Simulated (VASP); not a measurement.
Here is a VASP 6.6.1 calculation.

File INCAR:

```
  PREC = Accurate
  ENCUT = 600
  EDIFF = 1E-6
  ISMEAR = -1
  SIGMA = 0.1
  LREAL = False
  LASPH = True
  NELM = 120
  ALGO = Normal
  ISIF = 2
  LWAVE = False
  LCHARG = False
  GGA = PE
  NBANDS = 58
  GGA_COMPAT = False
```

File KPOINTS:

```
regular mesh
0
Gamma
  5 5 4
```

The input POSCAR:

```
SrMgBiO2
1.0
    5.9046752445      0.0000000000      0.0000000000
    2.9523376223     -7.2364893634      0.0000000000
    0.0000000000      0.0000000000     -5.8480808046
Mg O Sr Bi
2 4 2 2
Direct
    0.7468342701      0.5063314599      0.7500000000
    0.2531657299      0.4936685401      0.2500000000
    0.2327467356      0.0000000000      0.0000000000
    0.7672532644      0.0000000000      0.5000000000
    0.7672532644      0.0000000000      0.0000000000
    0.2327467356      0.0000000000      0.5000000000
    0.4184857501      0.1630284999      0.7500000000
    0.5815142499      0.8369715001      0.2500000000
    0.0743352259      0.8513295482      0.7500000000
    0.9256647741      0.1486704518      0.2500000000
```

Potentials or basis: VASP PAW PBE potentials, release 64 (Mg_sv, O, Sr_sv, Bi_d).

Run with:

```console
$ cat potpaw_PBE.64/Mg_sv/POTCAR potpaw_PBE.64/O/POTCAR potpaw_PBE.64/Sr_sv/POTCAR potpaw_PBE.64/Bi_d/POTCAR > POTCAR
$ mpirun -np 1 vasp_std > vasp.out
```

Problem. Estimate the largest force.

Solution. 0.064 eV/Å.

Problem. Predict the pressure.

Solution. 0.1 GPa.

Forces on the atoms (eV/Å):
```
Mg   0.000  0.001  0.000
Mg   0.000 -0.001  0.000
O   -0.022  0.000  0.000
O    0.022  0.000  0.000
O    0.022  0.000  0.000
O   -0.022  0.000  0.000
Sr   0.000 -0.064  0.000
Sr   0.000  0.064  0.000
Bi   0.000  0.049  0.000
Bi   0.000 -0.049  0.000
```

Caveat: the cutoff is under 1.25 times the usual one of these potentials, so pressure, stress and relaxed cells hold a basis-set (Pulay) error.

Refining the calculation:

A setting needs another look in the VASP run above. ENCUT = 600 eV leaves little margin over the default cutoff (ENMAX) of the Mg_sv potential. An incomplete basis shows most in the stress, where it acts as a false pressure (Pulay stress), and so also in a relaxed cell. The usual choice for stresses is about 1.3 times the largest ENMAX.

So the calculation was run again with this line in the INCAR, and nothing else changed:

```
ENCUT = 650
```

|  | first run | second run |
| --- | --- | --- |
| pressure (GPa) | 0.08 | 0.00 |
| largest force on an atom (eV/Å) | 0.064 | 0.063 |

Here the changes are small in absolute terms, which could only be known by checking.

Both runs used VASP 6.6.1, the later one in a build with local bug fixes that don't change this comparison. The second took 9.1 min on one core of an Intel Xeon 6975P-C, on a shared host.
